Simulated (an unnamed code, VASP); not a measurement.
# MoS2: VASP beside the unnamed code

Wanted: the spread between two codes on one cell, functional and k mesh. The cell is taken from a series of runs on this material, whose earlier steps may have relaxed, scaled, displaced or heated it; both programs get it as it stands.

Method: plane waves, with VASP 6.6.1 beside it; G0W0 gap at PBEsol, in the unnamed code.

## Step 1: The starting structure

The cell holds 9 atoms: 6 S and 3 Mo. Its edges and angles: a = 3.116 Å, b = 3.116 Å, c = 52.600 Å, α = 90.0°, β = 90.0°, γ = 120.0°. It derives from MoS2. Vacuum lies along c.

As a file:

```xyz
9
Lattice="3.1159 0.0000 0.0000 -1.5579 2.6984 0.0000 0.0000 0.0000 52.6000" Properties=species:S:1:pos:R:3
S     1.9474    0.6746   18.9379
S     1.9474    0.6746   22.0623
S    -1.1685    2.4736   24.7406
S    -1.1685    2.4736   27.8596
S     0.3895    1.5741   30.5384
S     0.3895    1.5741   33.6621
Mo   -1.1685    2.4736   20.5005
Mo    0.3895    1.5741   26.2981
Mo    1.9474    0.6746   32.0978
```

## Step 2: VASP: G0W0 gap, PBEsol

Quasiparticle shifts depend on high empty states and on the cores, so they are the hardest test of two PAW sets.

Lines of VASP's logs that name or quote its potential files are left out.

The run reads the wave functions of an earlier VASP run, which isn't shown here.

Contents of INCAR:

```
SYSTEM = MoS2
PREC = Accurate
ENCUT = 370
ISMEAR = 0
SIGMA = 0.01
LREAL = .FALSE.
GGA = PS
NBANDS = 288
LASPH = .TRUE.
ALGO = EVGW0
NELMGW = 1
ENCUTGW = 38
NOMEGA = 64
PRECFOCK = Fast
NBANDSGW = 48
LWAVE = .FALSE.
LCHARG = .FALSE.
```

Contents of POSCAR:

```
MoS2
1.0
    3.1158716118      0.0000000000      0.0000000000
   -1.5579358059      2.6984239707      0.0000000000
    0.0000000000      0.0000000000     52.6000000000
S Mo
6 3
Direct
    0.7500000000      0.2500000000      0.3600360148
    0.7500000000      0.2500000000      0.4194346753
    0.0833333333      0.9166666667      0.4703538471
    0.0833333333      0.9166666667      0.5296494710
    0.4166666667      0.5833333333      0.5805773126
    0.4166666667      0.5833333333      0.6399639852
    0.0833333333      0.9166666667      0.3897436905
    0.4166666667      0.5833333333      0.4999636025
    0.7500000000      0.2500000000      0.6102250258
```

Contents of KPOINTS:

```
Automatic mesh
0
Gamma
9 9 1
0 0 0
```

The projector-augmented-wave data sets are S_GW and Mo_sv_GW (PBE family, release 64).

Launch:

```console
> mpirun -np 16 vasp_std
```

Numbers of over 12 decimals in the logs are rounded to 6 here.

Output:

```text
[banner, memory and clock lines left out]
running   16 mpi-ranks, on    1 nodes
 distrk:  each k-point on   16 cores,    1 groups
 distr:  one band on    1 cores,   16 groups

 POSCAR found type information on POSCAR S Mo
 POSCAR found :  2 types and       9 ions
|                                                                             |
|           W    W    AA    RRRRR   N    N  II  N    N   GGGG   !!!           |
|           W    W   A  A   R    R  NN   N  II  NN   N  G    G  !!!           |
|           W    W  A    A  R    R  N N  N  II  N N  N  G       !!!           |
|           W WW W  AAAAAA  RRRRR   N  N N  II  N  N N  G  GGG   !            |
|           WW  WW  A    A  R   R   N   NN  II  N   NN  G    G                |
|           W    W  A    A  R    R  N    N  II  N    N   GGGG   !!!           |
|                                                                             |
|     For optimal performance we recommend to set                             |
|       NCORE = 2 up to number-of-cores-per-socket                            |
|     NCORE specifies how many cores store one orbital (NPAR=cpu/NCORE).      |
|     This setting can greatly improve the performance of VASP for DFT.       |
|     The default, NCORE=1 might be grossly inefficient on modern             |
|     multi-core architectures or massively parallel machines. Do your [...]  |
|     Unfortunately you need to use the default for GW and RPA                |
|     calculations (for HF NCORE is supported but not extensively tested      |
|     yet).                                                                   |
|                                                                             |

|                                                                             |
|               ----> ADVICE to this user running VASP <----                  |
|                                                                             |
|     You enforced a specific xc type in the INCAR file but a different       |
|     [... a line on the potential file left out ...]
|     I HOPE YOU KNOW WHAT YOU ARE DOING!                                     |
|                                                                             |

|                                                                             |
|           W    W    AA    RRRRR   N    N  II  N    N   GGGG   !!!           |
|           W    W   A  A   R    R  NN   N  II  NN   N  G    G  !!!           |
|           W    W  A    A  R    R  N N  N  II  N N  N  G       !!!           |
|           W WW W  AAAAAA  RRRRR   N  N N  II  N  N N  G  GGG   !            |
|           WW  WW  A    A  R   R   N   NN  II  N   NN  G    G                |
|           W    W  A    A  R    R  N    N  II  N    N   GGGG   !!!           |
|                                                                             |
|     The default for ENCUTGWSOFT is different in this version of VASP.       |
|     please manually set ENCUTGWSOFT =38 in the INCAR file.                  |
|                                                                             |

 LDA part: xc-table for (Slater+PW92), standard interpolation
 found WAVECAR, reading the header
|                                                                             |
|           W    W    AA    RRRRR   N    N  II  N    N   GGGG   !!!           |
|           W    W   A  A   R    R  NN   N  II  NN   N  G    G  !!!           |
|           W    W  A    A  R    R  N N  N  II  N N  N  G       !!!           |
|           W WW W  AAAAAA  RRRRR   N  N N  II  N  N N  G  GGG   !            |
|           WW  WW  A    A  R   R   N   NN  II  N   NN  G    G                |
|           W    W  A    A  R    R  N    N  II  N    N   GGGG   !!!           |
|                                                                             |
|     One of the lattice vectors is very long (>50 A), but AMIN is rather     |
|     large. This can spoil convergence since charge sloshing might occur     |
|     along the long lattice vector. If problems with convergence are         |
|     observed, try to decrease AMIN to a smaller value (e.g. 0.01).          |
|     Note: This warning only applies if the self-consistency cycle is        |
|     used.                                                                   |
|                                                                             |

 POSCAR, INCAR and KPOINTS ok, starting setup
 FFT: planning ... GRIDC
 FFT: planning ... GRID_SOFT
 FFT: planning ... GRID
 reading WAVECAR
 the WAVECAR file was read successfully
 initial charge from wavefunction

 The Fermi energy was updated, please check that it is located mid-gap
 values below the HOMO (VB) or above the LUMO (CB) will cause erroneous energies
 E-fermi :  -0.0618

 calculate exact exchange contribution
 the WAVEDER file was read successfully
|                                                                             |
|           W    W    AA    RRRRR   N    N  II  N    N   GGGG   !!!           |
|           W    W   A  A   R    R  NN   N  II  NN   N  G    G  !!!           |
|           W    W  A    A  R    R  N N  N  II  N N  N  G       !!!           |
|           W WW W  AAAAAA  RRRRR   N  N N  II  N  N N  G  GGG   !            |
|           WW  WW  A    A  R   R   N   NN  II  N   NN  G    G                |
|           W    W  A    A  R    R  N    N  II  N    N   GGGG   !!!           |
|                                                                             |
|     Automatic setting of frequency mesh for GW failed. Frequency mesh       |
|     properly not suitable for determining QP energies. Consider             |
|     increasing number of kpoints.                                           |
|                                                                             |

energies w=
    0.000    0.000    0.666    0.000    1.331    0.000    1.993    0.000
    2.651    0.000    3.304    0.000    3.950    0.000    4.589    0.000
    5.220    0.000    5.843    0.000    6.458    0.000    7.065    0.000
    7.663    0.000    8.254    0.000    8.837    0.000    9.413    0.000
    9.983    0.000   10.548    0.000   11.108    0.000   11.665    0.000
   12.219    0.000   12.772    0.000   13.324    0.000   13.877    0.000
   14.432    0.000   14.991    0.000   15.554    0.000   16.124    0.000
   16.701    0.000   17.289    0.000   17.887    0.000   18.499    0.000
   19.127    0.000   19.772    0.000   20.439    0.000   21.128    0.000
   21.845    0.000   22.592    0.000   23.374    0.000   24.195    0.000
   25.060    0.000   25.977    0.000   26.952    0.000   27.994    0.000
   29.112    0.000   30.319    0.000   31.627    0.000   33.054    0.000
   34.621    0.000   36.352    0.000   38.277    0.000   40.436    0.000
   42.877    0.000   45.664    0.000   48.877    0.000   52.628    0.000
   57.066    0.000   62.399    0.000   68.930    0.000   77.110    0.000
   87.647    0.000  101.718    0.000  121.431    0.000  150.979    0.000
 responsefunction array rank=     272
 LDA part: xc-table for (Slater+PW92), standard interpolation

 allocating   4 responsefunctions rank=   272
 shmem allocating  64 responsefunctions rank=   272
 response function shared by NCSHMEM nodes    1
 Doing            4  frequencies on each core in blocks of           64
NQ=   1    0.0000    0.0000    0.0000,
|.........|.........|.........|.........|.........|.........|.........|.........
 performed       1904000 updates of chi_q(r,r)
[... 11 lines left out ...]
 performed      10436000 updates of chi_q(r,r)
 total number of BLAS operations       5408.43 Gflops
NQ=   5    0.4444   -0.0000    0.0000,
|.........|.........|.........|.........|.........|.........|.........|.........
 performed      13280000 updates of chi_q(r,r)
 total number of BLAS operations       6450.74 Gflops
NQ=   6    0.1111    0.1111    0.0000,
|.........|.........|.........|.........|.........|.........|.........|.........
 performed      16373000 updates of chi_q(r,r)
 total number of BLAS operations       8111.03 Gflops
NQ=   7    0.2222    0.1111    0.0000,
|.........|.........|.........|.........|.........|.........|.........|.........
 performed      20185000 updates of chi_q(r,r)
 total number of BLAS operations       9941.88 Gflops
NQ=   8    0.3333    0.1111    0.0000,
|.........|.........|.........|.........|.........|.........|.........|.........
 performed      23997000 updates of chi_q(r,r)
 total number of BLAS operations      11458.68 Gflops
NQ=   9    0.4444    0.1111    0.0000,
|.........|.........|.........|.........|.........|.........|.........|.........
 performed      27090000 updates of chi_q(r,r)
 total number of BLAS operations      12613.44 Gflops
NQ=  10    0.2222    0.2222    0.0000,
|.........|.........|.........|.........|.........|.........|.........|.........
 performed      30183000 updates of chi_q(r,r)
 total number of BLAS operations      13900.08 Gflops
NQ=  11    0.3333    0.2222    0.0000,
|.........|.........|.........|.........|.........|.........|.........|.........
 performed      33995000 updates of chi_q(r,r)
 total number of BLAS operations      15403.31 Gflops
NQ=  12    0.3333    0.3333    0.0000,
|.........|.........|.........|.........|.........|.........|.........|.........
 performed      36204000 updates of chi_q(r,r)
 total number of BLAS operations      16274.29 Gflops
 resolving degeneracies of screened two electron integrals

 calculate QP shifts <psi_nk| G(iteration)W_0 |psi_nk>: iteration 1
 entering main loop
```

Hardware: 16 MPI ranks of Intel Xeon Platinum 8559C (Emerald Rapids), shared host.

OUTCAR, selected parts (step 2):

```text
ion  position               nearest neighbor table
   1  0.750  0.250  0.360-   7 2.38   7 2.38   7 2.38
   2  0.750  0.250  0.419-   7 2.38   7 2.38   7 2.38
   3  0.083  0.917  0.470-   8 2.38   8 2.38   8 2.38
   4  0.083  0.917  0.530-   8 2.38   8 2.38   8 2.38
   5  0.417  0.583  0.581-   9 2.38   9 2.38   9 2.38
   6  0.417  0.583  0.640-   9 2.38   9 2.38   9 2.38
   7  0.083  0.917  0.390-   2 2.38   2 2.38   2 2.38   1 2.38   1 2.38   1 2.38
   8  0.417  0.583  0.500-   3 2.38   3 2.38   3 2.38   4 2.38   4 2.38   4 2.38
   9  0.750  0.250  0.610-   5 2.38   5 2.38   5 2.38   6 2.38   6 2.38   6 2.38

  LATTYP: Found a hexagonal cell.
 ALAT       =     3.1158716118
 C/A-ratio  =    16.8813117334

 Subroutine GETGRP returns: Found  6 space group operations
 (whereof  2 operations were pure point group operations)

The static configuration has the point symmetry C_1h.
 The point group associated with its full space group is C_3v.

 Found     12 irreducible k-points:

   k-points           NKPTS =     12   k-points in BZ     NKDIM =     81   number of bands    NBANDS=    288

   dimension x,y,z NGX =    20 NGY =   20 NGZ =  336
   dimension x,y,z NGXF=    40 NGYF=   40 NGZF=  672

   ENCUT  =  370.0 eV  27.19 Ry    5.21 a.u.   4.89  4.89 82.50*2*pi/ulx,y,z

   NELECT =      78.0000    total number of electrons

  energy-cutoff  :      370.00
  volume of cell :      442.26
      direct lattice vectors                 reciprocal lattice vectors
     3.115871612  0.000000000  0.000000000     0.320937485  0.185293344  0.000000000
    -1.557935806  2.698423971  0.000000000     0.000000000  0.370586687  0.000000000
     0.000000000  0.000000000 52.600000000     0.000000000  0.000000000  0.019011407

 k-points in reciprocal lattice and weights: Automatic mesh
   0.00000000  0.00000000  0.00000000       0.012
   0.11111111  0.00000000  0.00000000       0.074
   0.22222222 -0.00000000  0.00000000       0.074
   0.33333333  0.00000000  0.00000000       0.074
   0.44444444 -0.00000000  0.00000000       0.074
   0.11111111  0.11111111  0.00000000       0.074
   0.22222222  0.11111111  0.00000000       0.148
   0.33333333  0.11111111  0.00000000       0.148
   0.44444444  0.11111111  0.00000000       0.074
   0.22222222  0.22222222  0.00000000       0.074
   0.33333333  0.22222222  0.00000000       0.148
   0.33333333  0.33333333  0.00000000       0.025

 E-fermi :  -0.0618

 QP shifts <psi_nk| G(iteration)W_0 |psi_nk>: iteration 1
 for sc-GW calculations column KS-energies equals QP-energies in previous step
 and V_xc(KS)=  KS-energies - (<T + V_ion + V_H > + <T+V_H+V_ion>^1  + <V_x>^1)
 k-point   1 :       0.0000    0.0000    0.0000
  band No.  KS-energies  QP-energies   sigma(KS)   V_xc(KS)     V^pw_x(r,r')   Z            occupation Imag(sigma)
    ...
     36      -2.3188      -2.1913     -13.6109     -13.7767     -15.9447       0.7687       2.0000       0.1981
     37      -1.8048      -1.3959     -14.6541     -15.1884     -16.3361       0.7652       2.0000       0.1555
     38      -0.8362      -0.3701     -14.8723     -15.4732     -16.4194       0.7757       2.0000       0.1132
     39      -0.4730       0.1150     -15.3808     -16.1410     -16.6065       0.7734       2.0000       0.0895
     40       1.4225       2.6882     -13.9409     -15.5781     -10.9020       0.7731       0.0000      -0.1863
     41       1.4225       2.6882     -13.9409     -15.5781     -10.9020       0.7731       0.0000      -0.1863
     42       1.5359       2.8064     -13.9431     -15.5875     -10.8586       0.7726       0.0000      -0.1922
     43       1.5359       2.8064     -13.9431     -15.5875     -10.8586       0.7726       0.0000      -0.1922
    ...

 k-point   2 :       0.1111    0.0000    0.0000
  band No.  KS-energies  QP-energies   sigma(KS)   V_xc(KS)     V^pw_x(r,r')   Z            occupation Imag(sigma)
    ...
     36      -2.0559      -1.8367     -14.0270     -14.3116     -16.1761       0.7700       2.0000       0.1751
     37      -1.7969      -1.4055     -14.6594     -15.1701     -16.4278       0.7664       2.0000       0.1567
     38      -1.0973      -0.6546     -14.7945     -15.3655     -16.4625       0.7755       2.0000       0.1225
     39      -0.8997      -0.3675     -15.1351     -15.8231     -16.5673       0.7736       2.0000       0.1085
     40       1.2572       2.4831     -13.7571     -15.3510     -10.6894       0.7691       0.0000      -0.2002
     41       1.2891       2.5546     -14.0691     -15.7055     -10.9595       0.7733       0.0000      -0.1880
     42       1.3824       2.6268     -14.0157     -15.6232     -10.8987       0.7740       0.0000      -0.1874
     43       1.4125       2.6264     -13.9578     -15.5379     -11.0296       0.7683       0.0000      -0.1969
    ...

 k-point   3 :       0.2222   -0.0000    0.0000
  band No.  KS-energies  QP-energies   sigma(KS)   V_xc(KS)     V^pw_x(r,r')   Z            occupation Imag(sigma)
    ...
     36      -2.2665      -2.0312     -14.1658     -14.4727     -16.4024       0.7667       2.0000       0.1859
     37      -2.1210      -1.7495     -14.6425     -15.1277     -16.6152       0.7657       2.0000       0.1709
     38      -1.9343      -1.4835     -14.8459     -15.4320     -16.6844       0.7692       2.0000       0.1532
     39      -1.7945      -1.3438     -14.9171     -15.5036     -16.7454       0.7683       2.0000       0.1538
     40       0.6204       1.7889     -13.8546     -15.3642     -10.9189       0.7740       0.0000      -0.1669
     41       0.9217       2.1237     -13.9366     -15.4941     -10.9272       0.7717       0.0000      -0.1808
     42       1.0124       2.2600     -14.3205     -15.9451     -11.4288       0.7679       0.0000      -0.1807
     43       1.1972       2.4622     -14.3752     -16.0251     -11.4302       0.7667       0.0000      -0.1908
    ...

 k-point   4 :       0.3333    0.0000    0.0000
  band No.  KS-energies  QP-energies   sigma(KS)   V_xc(KS)     V^pw_x(r,r')   Z            occupation Imag(sigma)
    ...
     36      -2.5601      -2.1720     -14.6269     -15.1337     -16.5762       0.7658       2.0000       0.1847
     37      -2.4738      -2.1682     -14.6750     -15.0727     -17.1451       0.7685       2.0000       0.1915
     38      -2.3754      -1.9587     -14.6653     -15.2066     -16.6462       0.7698       2.0000       0.1721
     39      -2.2444      -1.8389     -14.7031     -15.2312     -16.6468       0.7677       2.0000       0.1759
     40       0.7614       2.0272     -14.5648     -16.2124     -11.4164       0.7683       0.0000      -0.1832
     41       0.8590       2.2377     -15.2876     -17.0928     -12.2326       0.7638       0.0000      -0.1862
     42       1.0054       2.3849     -15.3043     -17.1109     -12.2197       0.7636       0.0000      -0.1904
     43       1.0832       2.3716     -14.5976     -16.2800     -11.3800       0.7658       0.0000      -0.1999
    ...

[... 4 further parts left out ...]
```

This run has no spin polarisation, so a moment on Mo, if there is one, isn't seen.

## Going back to the frequency grid

The log of VASP's run of step 2 holds a warning that should have been acted on:

```text
 -----------------------------------------------------------------------------
|                                                                             |
|           W    W    AA    RRRRR   N    N  II  N    N   GGGG   !!!           |
|           W    W   A  A   R    R  NN   N  II  NN   N  G    G  !!!           |
|           W    W  A    A  R    R  N N  N  II  N N  N  G       !!!           |
|           W WW W  AAAAAA  RRRRR   N  N N  II  N  N N  G  GGG   !            |
|           WW  WW  A    A  R   R   N   NN  II  N   NN  G    G                |
|           W    W  A    A  R    R  N    N  II  N    N   GGGG   !!!           |
|                                                                             |
|     Automatic setting of frequency mesh for GW failed. Frequency mesh       |
|     properly not suitable for determining QP energies. Consider             |
|     increasing number of kpoints.                                           |
|                                                                             |
 -----------------------------------------------------------------------------
```

With NOMEGA = 64 and the range left to VASP, the grid reaches 151 eV, and near 10 eV its points lie 0.56 eV apart. Its first step, 0.67 eV, is too large beside a starting gap of 0.82 eV. The warning suggests more k points, but the grid itself can be refined on the same mesh. A coarse grid also brings a wide broadening, because the default CSHIFT goes as OMEGAMAX/NOMEGA, and that shifts the quasiparticle levels.

The cure is more frequencies, with the end of the grid's dense part (OMEGAMAX) set by hand. CSHIFT is fixed as well, or the broadening would change with every grid. After a fresh ground state and empty bands, the GW step runs with these changes:

```diff
-NOMEGA = 64
+NOMEGA = 384
+MAXMEM = 1400
+OMEGAMAX = 30
+CSHIFT = 0.2
```

MAXMEM only caps each rank's memory. Started by `mpirun -np 32 vasp_std`, it gives these band edges in OUTCAR:

```text
 k-point   1 :       0.0000    0.0000    0.0000
  band No.  KS-energies  QP-energies   sigma(KS)   V_xc(KS)     V^pw_x(r,r')   Z            occupation Imag(sigma)
    ...
     39      -0.4730       0.1608     -15.3208     -16.1410     -16.6065       0.7728       2.0000       0.0169
    ...
 k-point   7 :       0.2222    0.1111    0.0000
  band No.  KS-energies  QP-energies   sigma(KS)   V_xc(KS)     V^pw_x(r,r')   Z            occupation Imag(sigma)
    ...
     40       0.3494       1.4418     -14.0396     -15.4563     -11.1157       0.7711       0.0000      -0.0316
```

The series that tests it:

| run | NOMEGA | OMEGAMAX (eV) | CSHIFT (eV) | spacing near 10 eV (eV) | grid warning | gap (eV) |
| --- | --- | --- | --- | --- | --- | --- |
| first run | 64 | default | default | 0.56 | yes | 1.404 |
| the same again | 64 | default | default | 0.56 | yes | 1.404 |
| test | 192 | 30 | 0.4 | 0.29 | no | 1.299 |
| test | 192 | 30 | 0.2 | 0.29 | no | 1.277 |
| rerun | 384 | 30 | 0.2 | 0.14 | no | 1.281 |

Doubling the grid from 192 to 384 points moves the gap by 4 meV, and the warning is gone. Halving the broadening from 0.4 to 0.2 eV moves it by 22 meV. That leaves about 0.02 eV of doubt from the frequency integration. The first run was on 16 MPI ranks of Intel Xeon Platinum 8559C (Emerald Rapids), shared host. The new runs used another build of VASP 6.6.1, on 32 MPI ranks of AMD EPYC (Zen 3) in a virtual machine, shared host.

The quasiparticle gap on this mesh is 1.28 eV, not 1.40 eV: the first grid put it 0.12 eV (10 %) too high. The smallest direct gap goes from 2.42 to 2.31 eV. Any other number that rests on VASP's first quasiparticle levels is still that of the coarse grid. The reruns keep the bands, response cutoff and k mesh of the first, so they say nothing about convergence in those.

[end of part 1 of 2]

[Lines on the potential files, build, host, timing and source positions are cut from VASP's logs without a mark.]

[Logs are printed without paths, hosts, clocks, repeated set-up lines and the standing remarks that a program may print on its own settings, such as how far it seeks lower states.]

[Hosts, paths, dates, database ids (printed as entryN), source tags and the programs' standing remarks are cut or masked in the printed files.]
